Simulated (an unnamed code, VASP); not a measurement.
# Li2O in two plane-wave programs

Wanted: the spread between two codes on one cell, functional and k mesh.

Program: the unnamed code. Level of theory: plane waves, with VASP 6.6.1 beside it; band structure at PBE. Results are calculated unless marked as measured.

## (1) Set-up

The structure is cubic, space group Fm-3m (No. 225). Conventional cell: a = 4.610 Å, b = 4.610 Å, c = 4.610 Å, α = 90.00°, β = 90.00°, γ = 90.00°. Nearest to O lie 8 Li at 2.00 Å. Nearest to Li lie 4 O at 2.00 Å. Farther neighbours and most contacts between anions are not listed.

As a file:

```cif
data_structure
_symmetry_space_group_name_H-M 'P 1'
_symmetry_Int_Tables_number 1
_cell_length_a 3.2598
_cell_length_b 3.2598
_cell_length_c 3.2598
_cell_angle_alpha 60.000
_cell_angle_beta 60.000
_cell_angle_gamma 60.000
_cell_volume 24.49
loop_
_atom_site_label
_atom_site_type_symbol
_atom_site_fract_x
_atom_site_fract_y
_atom_site_fract_z
_atom_site_occupancy
O1 O 0.00000 0.00000 0.00000 1
Li2 Li 0.75000 0.75000 0.75000 1
Li3 Li 0.25000 0.25000 0.25000 1
```

## (2) the unnamed code: band structure, PBE

The unnamed code runs on its default PAW (the set named soft_2) files.

Levels along a path test the potential and the projectors away from the mesh points.

Input file input.yaml:

```yaml
crystal:
  lattice:
    - [0.0, 2.305, 2.305]
    - [2.305, 0.0, 2.305]
    - [2.305, 2.305, 0.0]
  atoms:
    - { symbol: O, position: [0.0, 0.0, 0.0] }
    - { symbol: Li, position: [0.75, 0.75, 0.75] }
    - { symbol: Li, position: [0.25, 0.25, 0.25] }
hamiltonian:
  xc: pbe
  pseudopotentials: { kind: paw }
kpoints:
  mp_grid: { grid: [4, 4, 4] }
  band_path:
    path:
      - [0.0, 0.0, 0.0]
      - [0.18182, 0.0, 0.18182]
      - [0.36364, 0.0, 0.36364]
      - [0.5, 0.0, 0.5]
      - [0.5, 0.09091, 0.59091]
      - [0.5, 0.18182, 0.68182]
      - [0.5, 0.25, 0.75]
      - [0.45455, 0.29545, 0.75]
      - [0.40909, 0.34091, 0.75]
      - [0.375, 0.375, 0.75]
      - [0.20455, 0.20455, 0.40909]
      - [0.06818, 0.06818, 0.13636]
      - [0.04545, 0.04545, 0.04545]
      - [0.22727, 0.22727, 0.22727]
      - [0.40909, 0.40909, 0.40909]
      - [0.51136, 0.47727, 0.51136]
      - [0.55682, 0.38636, 0.55682]
      - [0.60227, 0.29545, 0.60227]
      - [0.61364, 0.25, 0.63636]
      - [0.56818, 0.25, 0.68182]
      - [0.51136, 0.25, 0.73864]
      - [0.5, 0.29545, 0.70455]
      - [0.5, 0.38636, 0.61364]
      - [0.5, 0.47727, 0.52273]
      - [0.47727, 0.47727, 0.54545]
      - [0.43182, 0.43182, 0.63636]
      - [0.38636, 0.38636, 0.72727]
      - [0.60227, 0.20455, 0.60227]
      - [0.55682, 0.11364, 0.55682]
      - [0.5, 0.0, 0.5]
    npoints: 1
scf:
  occupations: { method: gaussian, width: 0.01 }
  n_extra_bands: 7
output:
  forces: true
  stress: true
  eigenvalues: true
  write_density: true
  write_potential: true
  elf: true
  volumetric_format: npy
```

On the command line:

```bash
> dft run input.yaml --threads 2 --pin off --max-ram 4608MiB --backend cpu --events-out ev --progress --plain --runs-dir out
```

Numbers of over 12 decimals in the logs are rounded to 6 here.

The program printed:

```text
scf.n_extra_bands = 7 over 6 filled bands (N_el = 12.0): the run solves 13 bands
Engine: dft, aarch64-unknown-linux-gnu
Pseudopotentials: kind: paw
Pseudopotential: O, paw, valence charge 6, recommended cutoff 420 eV (normal), O.paw
Pseudopotential: Li, paw, valence charge 3, recommended cutoff 420 eV (normal), Li.paw
Functional definition: PBE
  parameter kappa = 0.804
  parameter beta = 0.066725
  exchange = pbe_x(kappa = kappa, mu = beta*pi^2/3)
  correlation = pbe_c(beta = beta)
Crystal: 3 atoms, lattice volume = 24.493 Å³
Basis set: ecut = 420 eV, 531 PW (Γ), exchange–correlation on 48×48×48 points (8 copies of the dense FFT grid, shifted against one another)
Bands: 13, of which v1, the nominal top of the filled ones, is band 6 counted from 1 (5 counted from 0)
Symmetry: 48 space group operations
Space group: Fm-3m (ITA 225), of the structure as read, at distance tolerance 2.9e-5 Å
k-points: 8 of 64
Non-local potential: O, projectors of the file, l = 0: 2, l = 1: 2, l = 2: 1
Non-local potential: Li, projectors of the file, l = 0: 3, l = 1: 2, l = 2: 1
PAW form: soft (Blöchl's): semilocal exchange-correlation on the pseudo side does not see the compensation charge
PAW one-centre angular grid: O, 110 points (default); XC on 64 Gauss nodes
PAW one-centre angular grid: Li, 110 points (default); XC on 64 Gauss nodes
Initial density: superposition of atomic densities (neutral atoms: chi_scale 0, normalization atom), corrected by the library's trained network
Initial wavefunctions: pseudopotential atomic-orbital guess
Functional: x = pbe(κ = 0.804, μ = 0.219515), c = pbe(β = 0.066725)
SCF iter   1: F=—  HF=-979.859626 eV  |F-HF|=—  |Δ(HF+E_count)|=         —  Δρ=5.39e-4  dr2=1.93e-5  ethr=1.77e-3  ⟨swp⟩=5.6  Hψ=531  notcnv=0
preconditioner: auto → none  [insulator: Δε(μ)=5.000 eV  Ē_g=19.423 eV  σ=0.010 eV  W_gap=1.00  n_scr=8 (ndim 8)  ℏωp=21.2 eV  f_vac=0.000  D(μ)=0.00/eV (n_scr^D=0)  ε∞_Penn≈2.2]
SCF iter   2: F=—  HF=-979.859625 eV  |F-HF|=—  |Δ(HF+E_count)|=   8.50e-7  Δρ=4.73e-4  dr2=3.57e-5  ethr=1.61e-7  ⟨swp⟩=2.0  Hψ=239  notcnv=0  defer=18
SCF iter   3: F=—  HF=-979.859635 eV  |F-HF|=—  |Δ(HF+E_count)|=   1.04e-5  Δρ=2.38e-4  dr2=8.88e-6  ethr=1.61e-7  ⟨swp⟩=2.1  Hψ=114  notcnv=0  defer=18
iter 4 did not close the SCF: its close was put off for the readings that it lacked (scf_convergence_deferred on its scf_iter line)
SCF iter   4: F=-979.859643 eV  HF=-979.859643 eV  |F-HF|=3.11e-8  |Δ(HF+E_count)|=   7.28e-6  Δρ=2.03e-5  dr2=3.01e-8  ethr=7.40e-8  ⟨swp⟩=2.0  Hψ=113  notcnv=0  defer=18
iter 5 did not close the SCF: its close was put off for the readings that it lacked (scf_convergence_deferred on its scf_iter line)
SCF iter   5: F=-979.859643 eV  HF=-979.859643 eV  |F-HF|=3.18e-12  |Δ(HF+E_count)|=   3.36e-8  Δρ=1.39e-6  dr2=2.27e-10  ethr=2.51e-10  ⟨swp⟩=2.4  Hψ=118  notcnv=0  defer=18
SCF iter   6: F=-979.859643 eV  HF=-979.859643 eV  |F-HF|=4.09e-12  |Δ(HF+E_count)|=  9.69e-11  Δρ=2.29e-7  dr2=8.14e-12  ethr=1.89e-12  ⟨swp⟩=6.0  Hψ=484  notcnv=0
SCF 1 converged in 6 iterations: F = -979.859643 eV  dr2 = 8.14e-12
  greatest PAW one-centre occupation: 1.000 electrons in one spin orbital (limit 2), on the Li atom at site 2 (counted from 0), in its partial waves of l = 0
NSCF: frozen V_eff on 30 k-points
SCF converged after 6 iterations
Free energy (F): -979.859643 eV
Harris-Foulkes:  -979.859643 eV  (|F-HF|=4.09e-12)
Internal energy: -979.859643 eV  (E = F + TS)
E sigma→0 (E₀):  -979.859643 eV
Fermi energy:    5.478152 eV
--- Per-component energies (eV) ---
  E_band       = -173.170964
  E_kinetic    = 222.829709
  E_local      = -566.677262  (includes V_loc(G=0)·N_el)
  E_nonlocal   = -18.062462
  E_hartree    = 187.381681
  E_xc         = -97.607935
  E_vxc        = -124.919086  (∫ρ·V_xc dr)
  E_paw        = -200.244483  (= ΣΔE_a)
  E_vpaw       = -61.107796  (= ΣTr[D̂ρ^β])
  E_aug_tail   = 0.002620  (compensation charges beyond the density's cutoff)
  E_ewald      = -507.481511
  E_smearing   = -0.000000  (= −TS)
  E_closure    = -0.000000  (closes the sum)
  Σ components = -979.859643   (vs F -979.859643, Δ=0.00e0)
--- Forces (eV/Å), atoms counted from 1 ---
  atom   1  O     -0.00000000     0.00000000     0.00000000
  atom   2  Li     0.00000000    -0.00000000     0.00000000
  atom   3  Li     0.00000000    -0.00000000    -0.00000000
  max |Σ_I F_I| component: 2.78e-17 eV/Å
--- Stress (GPa, compression-positive) ---
        0.866568       0.000000       0.000000
        0.000000       0.866568      -0.000000
       -0.000000       0.000000       0.866568
  P = ⅓ Tr σ = 0.8666 GPa (8.666 kbar)
--- Band table (eV; the first three rows and the last of 8) ---
  k-point 0: bands = [... 2 lower, -12.4746, 2.9773, 2.9773, 2.9773, 8.2874, 14.9536, 14.9536, 14.9536, ... 3 higher]
  k-point 1: bands = [... 2 lower, -12.3687, 1.4187, 2.7408, 2.7408, 9.7059, 14.7545, 15.4310, 15.4310, ... 3 higher]
  k-point 2: bands = [... 2 lower, -12.2510, 0.1944, 2.5292, 2.5292, 12.2346, 12.8482, 15.0846, 15.0846, ... 3 higher]
  k-point 7: bands = [... 2 lower, -12.1929, 1.1449, 1.4822, 1.4822, 10.1814, 13.4524, 17.1552, 17.1552, ... 3 higher]
```

Wall time 1 s (2 threads of Arm Neoverse N1, shared host); peak memory 0.24 GiB.

## (3) VASP: band structure, PBE

The same cell, functional, mesh and smearing now go to VASP, with its own data sets and cutoff.

Lines of VASP's logs that name or quote its potential files are left out.

Input file INCAR:

```
SYSTEM = Li2O
PREC = Accurate
ENCUT = 440
EDIFF = 1E-08
NELM = 100
ISMEAR = 0
SIGMA = 0.01
LREAL = .FALSE.
ALGO = Normal
GGA = PE
NBANDS = 10
LORBIT = 11
LWAVE = .TRUE.
LCHARG = .FALSE.
KPAR = 8
```

Input file POSCAR:

```
Li2O
1.0
    0.0000000000      2.3050000000      2.3050000000
    2.3050000000      0.0000000000      2.3050000000
    2.3050000000      2.3050000000      0.0000000000
O Li
1 2
Direct
    0.0000000000      0.0000000000      0.0000000000
    0.7500000000      0.7500000000      0.7500000000
    0.2500000000      0.2500000000      0.2500000000
```

Input file KPOINTS:

```
Automatic mesh
0
Gamma
4 4 4
0 0 0
```

Input file KPOINTS_OPT:

```
Line mode
12
Line-mode
Reciprocal
  0.00000000   0.00000000   0.00000000 GAMMA
  0.50000000   0.00000000   0.50000000 X

  0.50000000   0.00000000   0.50000000 X
  0.50000000   0.25000000   0.75000000 W

  0.50000000   0.25000000   0.75000000 W
  0.37500000   0.37500000   0.75000000 K

  0.37500000   0.37500000   0.75000000 K
  0.00000000   0.00000000   0.00000000 GAMMA

  0.00000000   0.00000000   0.00000000 GAMMA
  0.50000000   0.50000000   0.50000000 L

  0.50000000   0.50000000   0.50000000 L
  0.62500000   0.25000000   0.62500000 U

  0.62500000   0.25000000   0.62500000 U
  0.50000000   0.25000000   0.75000000 W

  0.50000000   0.25000000   0.75000000 W
  0.50000000   0.50000000   0.50000000 L

  0.50000000   0.50000000   0.50000000 L
  0.37500000   0.37500000   0.75000000 K

  0.62500000   0.25000000   0.62500000 U
  0.50000000   0.00000000   0.50000000 X
```

The projector-augmented-wave data sets are O_GW and Li_GW (PBE family, release 64).

On the command line:

```bash
> mpirun -np 8 vasp_std
```

The program printed:

```text
[banner, memory and clock lines left out]
running    8 mpi-ranks, on    1 nodes
 distrk:  each k-point on    1 cores,    8 groups
 distr:  one band on    1 cores,    1 groups

 POSCAR found type information on POSCAR O Li
 POSCAR found :  2 types and       3 ions
|                                                                             |
|           W    W    AA    RRRRR   N    N  II  N    N   GGGG   !!!           |
|           W    W   A  A   R    R  NN   N  II  NN   N  G    G  !!!           |
|           W    W  A    A  R    R  N N  N  II  N N  N  G       !!!           |
|           W WW W  AAAAAA  RRRRR   N  N N  II  N  N N  G  GGG   !            |
|           WW  WW  A    A  R   R   N   NN  II  N   NN  G    G                |
|           W    W  A    A  R    R  N    N  II  N    N   GGGG   !!!           |
|                                                                             |
|     For optimal performance we recommend to set                             |
|       NCORE = 2 up to number-of-cores-per-socket                            |
|     NCORE specifies how many cores store one orbital (NPAR=cpu/NCORE).      |
|     This setting can greatly improve the performance of VASP for DFT.       |
|     The default, NCORE=1 might be grossly inefficient on modern             |
|     multi-core architectures or massively parallel machines. Do your [...]  |
|     Unfortunately you need to use the default for GW and RPA                |
|     calculations (for HF NCORE is supported but not extensively tested      |
|     yet).                                                                   |
|                                                                             |

 LDA part: xc-table for (Slater+PW92), standard interpolation
 POSCAR, INCAR and KPOINTS ok, starting setup
 FFT: planning ... GRIDC
 FFT: planning ... GRID_SOFT
 FFT: planning ... GRID
 WAVECAR not read
 entering main loop
       N       E                     dE             d eps       ncg     rms          rms(c)
DAV:   1     0.252447127908E+02    0.25245E+02   -0.35261E+03   160   0.623E+02
DAV:   2    -0.147091459120E+02   -0.39954E+02   -0.38158E+02   196   0.174E+02
DAV:   3    -0.159906480756E+02   -0.12815E+01   -0.12785E+01   194   0.289E+01
[... 6 lines left out ...]
DAV:  10    -0.143011313138E+02   -0.44677E-03   -0.69104E-04   164   0.181E-01    0.105E-02
DAV:  11    -0.143011349756E+02   -0.36618E-05   -0.44953E-05   176   0.518E-02    0.640E-03
DAV:  12    -0.143011345614E+02    0.41421E-06   -0.56367E-06   182   0.183E-02    0.745E-04
DAV:  13    -0.143011345429E+02    0.18479E-07   -0.96483E-08   184   0.275E-03    0.103E-04
DAV:  14    -0.143011345430E+02   -0.10817E-09   -0.32327E-09    96   0.512E-04
   1 F= -.14301135E+02 E0= -.14301135E+02  d E =-.112527E-74
 Start KPOINTS_OPT (optional k-point list driver)
k-point batch [1-8\120]
       N       E                     dE             ncg
DAV:   1    -0.765507154937E+02   -0.84079E+03      160
DAV:   2    -0.401530423094E+03   -0.32498E+03      216
DAV:   3    -0.413484946816E+03   -0.11955E+02      188
DAV:   4    -0.413584088603E+03   -0.99142E-01      196
DAV:   5    -0.413585913533E+03   -0.18249E-02      204
DAV:   6    -0.413585944625E+03   -0.31092E-04      200
DAV:   7    -0.413585945379E+03   -0.75404E-06      228
DAV:   8    -0.413585945383E+03   -0.42451E-08      170
[...]
k-point batch [113-120\120]
       N       E                     dE             ncg
DAV:   1    -0.234888753057E+03   -0.31137E+04      168
DAV:   2    -0.450432850717E+03   -0.21554E+03      206
DAV:   3    -0.457794750012E+03   -0.73619E+01      196
DAV:   4    -0.457848026959E+03   -0.53277E-01      206
DAV:   5    -0.457848679573E+03   -0.65261E-03      206
DAV:   6    -0.457848699048E+03   -0.19475E-04      226
DAV:   7    -0.457848699059E+03   -0.10776E-07      204
DAV:   8    -0.457848699058E+03    0.97430E-10      188
 writing wavefunctions
```

Parts of OUTCAR (step 3):

```text
ion  position               nearest neighbor table
   1  0.000  0.000  0.000-   2 2.00   3 2.00   2 2.00   2 2.00   2 2.00   3 2.00   3 2.00   3 2.00

  LATTYP: Found a face centered cubic cell.
 ALAT       =     4.6100000000

 Subroutine GETGRP returns: Found 48 space group operations
 (whereof 48 operations were pure point group operations)

The static configuration has the point symmetry O_h .

 Found      8 irreducible k-points:

   k-points           NKPTS =      8   k-points in BZ     NKDIM =      8   number of bands    NBANDS=     10

   dimension x,y,z NGX =    24 NGY =   24 NGZ =   24
   dimension x,y,z NGXF=    48 NGYF=   48 NGZF=   48

   ENCUT  =  440.0 eV  32.34 Ry    5.69 a.u.   5.58  5.58  5.58*2*pi/ulx,y,z

   NELECT =       8.0000    total number of electrons

 k-points in reciprocal lattice and weights: Automatic mesh
   0.00000000  0.00000000  0.00000000       0.016
   0.25000000  0.00000000  0.00000000       0.125
   0.50000000  0.00000000  0.00000000       0.062
   0.25000000  0.25000000  0.00000000       0.094
   0.50000000  0.25000000  0.00000000       0.375
  -0.25000000  0.25000000  0.00000000       0.188
   0.50000000  0.50000000  0.00000000       0.047
  -0.25000000  0.50000000  0.25000000       0.094

 average (electrostatic) potential at core
       1 -74.6346       2  -4.5023       3  -4.5023

 E-fermi :  -2.1146

 k-point     1 :       0.0000    0.0000    0.0000
  band No.  band energies     occupation
      1     -17.7461      2.00000
      2      -2.2428      2.00000
      3      -2.2428      2.00000
      4      -2.2428      2.00000
      5       3.0760      0.00000
      6       9.7467      0.00000
      7       9.7467      0.00000
      8       9.7467      0.00000
      9      16.8746      0.00000
    ...

 k-point     2 :       0.2500    0.0000    0.0000
  band No.  band energies     occupation
      1     -17.6240      2.00000
      2      -3.8055      2.00000
      3      -2.4784      2.00000
      4      -2.4784      2.00000
      5       4.4974      0.00000
      6       9.5508      0.00000
      7      10.2197      0.00000
      8      10.2197      0.00000
      9      14.6329      0.00000
    ...

 k-point     3 :       0.5000    0.0000    0.0000
  band No.  band energies     occupation
      1     -17.4892      2.00000
      2      -5.0311      2.00000
      3      -2.6879      2.00000
      4      -2.6879      2.00000
      5       7.0275      0.00000
      6       7.6338      0.00000
      7       9.8646      0.00000
      8       9.8646      0.00000
      9      15.6848      0.00000
    ...

  Total       -0.1062365     -0.1062365     -0.1062365      0.0000000     -0.0000000      0.0000000
  in kB       -6.9493084     -6.9493084     -6.9493084      0.0000000     -0.0000000      0.0000000
  external PRESSURE =      -6.9493084 kB  Pullay stress =       0.0000000 kB

  energy-cutoff  :      440.00
  volume of cell :       24.49
      direct lattice vectors                 reciprocal lattice vectors
     0.000000000  2.305000000  2.305000000    -0.216919740  0.216919740  0.216919740
     2.305000000  0.000000000  2.305000000     0.216919740 -0.216919740  0.216919740
     2.305000000  2.305000000  0.000000000     0.216919740  0.216919740 -0.216919740

 POSITION                                       TOTAL-FORCE (eV/Angst)
 -----------------------------------------------------------------------------------
      0.00000      0.00000      0.00000         0.000000      0.000000      0.000000
      3.45750      3.45750      3.45750        -0.000000     -0.000000      0.000000
      1.15250      1.15250      1.15250         0.000000      0.000000     -0.000000
 -----------------------------------------------------------------------------------
    total drift:                                0.000000     -0.000000     -0.000000

  FREE ENERGIE OF THE ION-ELECTRON SYSTEM (eV)
  ---------------------------------------------------
  free  energy   TOTEN  =       -14.3011345430 eV

  energy  without entropy=      -14.3011345430  energy(sigma->0) =      -14.30113454

 total charge
# of ion       s       p       d       tot
------------------------------------------
    1        1.516   3.463   0.000   4.979
    2        0.173   0.358   0.102   0.633
    3        0.173   0.358   0.102   0.633
--------------------------------------------------
tot          1.862   4.180   0.204   6.246

[... 3 further parts left out ...]
```

The run ends at a pressure of -0.69 GPa.

## (4) Differences

Known differences besides the potentials themselves: the data sets hold 12 valence electrons in the unnamed code (default PAW (the set named soft_2) files) and 8 in VASP; the cutoff is 420 eV in the unnamed code and 440 eV in VASP; VASP leaves aspherical gradient terms in its spheres out (LASPH is not set), the unnamed code keeps them. Total energies have different zeros and are not compared.

Compared:

| quantity | unnamed code | VASP | difference |
| --- | --- | --- | --- |
| gap over the path points (eV) | 5.002 | 4.992 | +0.009 |

Levels at points of the path, from each program's valence-band top (eV; 3 filled, then empty):

| k (reciprocal lattice) | unnamed code | VASP |
| --- | --- | --- |
| 0.000 0.000 0.000 | 0.00 0.00 0.00 5.31 11.98 11.98 | 0.00 0.00 0.00 5.32 11.99 11.99 |
| 0.182 0.000 0.182 | -0.71 -0.45 -0.45 6.07 12.31 12.31 | -0.72 -0.45 -0.45 6.08 12.33 12.33 |
| 0.364 0.000 0.364 | -1.46 -1.18 -1.18 5.54 13.21 13.21 | -1.47 -1.17 -1.17 5.54 13.23 13.23 |
| 0.500 0.000 0.500 | -1.60 -1.39 -1.39 5.00 13.60 13.60 | -1.61 -1.39 -1.39 4.99 13.62 13.62 |
| 0.500 0.091 0.591 | -1.59 -1.53 -1.41 5.51 12.75 13.69 | -1.59 -1.53 -1.40 5.50 12.77 13.70 |
| 0.500 0.182 0.682 | -1.76 -1.54 -1.45 6.67 11.13 13.93 | -1.76 -1.54 -1.45 6.66 11.14 13.94 |
| 0.500 0.250 0.750 | -1.83 -1.50 -1.50 7.20 10.47 14.18 | -1.83 -1.50 -1.50 7.20 10.49 14.18 |
| 0.455 0.295 0.750 | -1.91 -1.51 -1.34 7.00 10.79 13.93 | -1.91 -1.51 -1.34 7.00 10.80 13.94 |
| 0.409 0.341 0.750 | -2.00 -1.52 -1.15 6.68 11.41 13.53 | -2.00 -1.52 -1.14 6.67 11.43 13.55 |
| 0.375 0.375 0.750 | -2.03 -1.52 -1.09 6.58 11.66 13.36 | -2.03 -1.52 -1.09 6.58 11.67 13.38 |

Among the levels compared at these points, filled levels agree within 7 meV and empty ones within 19 meV. Not compared: the pressure (VASP's GW data sets at this cutoff don't carry it).

## (5) Other set-ups

Further runs change the set-up of one program: the unnamed code's method, potentials or start, or VASP's data sets, cutoff or form of LDA. The table gives the unnamed code less VASP for each quantity, since a change that brings one quantity closer may part another.

| run | gap over the path points (eV) |
| --- | --- |
| as above | 0.0092 |
| unnamed code's all-electron LAPW method | 0.0035 |
| unnamed code's larger PAW set (cutoff 900 eV) | 0.0030 |
| norm-conserving potentials (cutoff 1240 eV) | 0.0082 |

Wall times of the further runs, in the table's order: the unnamed code 3.5 s, the unnamed code 1.9 s and the unnamed code 1.7 s, on 2 threads of Arm Neoverse N1, shared host.

## (6) What came out

| Property | Result |
| --- | --- |
| difference in gap over the path points (band structure, PBE) | 0.0092 eV |

What this shows: The difference in gap over the path points is 0.0092 eV (band structure, PBE), within the 0.08 eV picked in this series as the mark of a large difference. Band structure, PBE, the unnamed code's all-electron LAPW method: the difference in gap over the path points goes from 0.0092 to 0.0035 eV. Band structure, PBE, the unnamed code's larger PAW set (cutoff 900 eV): the difference in gap over the path points goes from 0.0092 to 0.0030 eV. How closely two codes agree says nothing of how well the functional describes the real material.

## Correction: too low a cutoff for the pressure

VASP's single point in step 3 has ENCUT = 440 eV. The stress converges more slowly with the cutoff than energy differences do. VASP takes it at a fixed set of plane waves, and what an incomplete set leaves out, the Pulay stress, makes the pressure too low and a relaxed cell too small. VASP doesn't warn of that.

Below, "first run" is VASP's single point in step 3. The reruns raise the cutoff. Changes from the first run's INCAR to the rerun's:

```diff
-ENCUT = 440
+ENCUT = 700
```

The runs side by side:

| run | ENCUT (eV) | pressure (GPa) | gap (eV) |
| --- | --- | --- | --- |
| first run | 440 | -0.69 | 4.992 |
| the same again | 440 | -0.69 | 4.992 |
| test | 570 | 1.75 | 4.996 |
| rerun | 700 | 1.67 | 4.994 |

The last two rows agree within 0.002 eV and 0.09 GPa, so the tabulated values have converged to about that. The first run was on 8 MPI ranks of Intel Xeon Platinum 8488C (Sapphire Rapids), shared host. The later ones used another build of VASP 6.6.1, on AMD EPYC (Zen 3) in virtual machines on shared hosts.

The pressure goes from -0.69 to 1.67 GPa. This run's gap moves by 1.4 meV. The new pressure replaces the first one wherever that is printed or used.

[Lines on the potential files, build, host, timing and source positions are cut from VASP's logs without a mark.]

[Logs are printed without paths, hosts, clocks, repeated set-up lines and the standing remarks that a program may print on its own settings, such as how far it seeks lower states.]

[Hosts, paths, dates, database ids (printed as entryN), source tags and the programs' standing remarks are cut or masked in the printed files.]
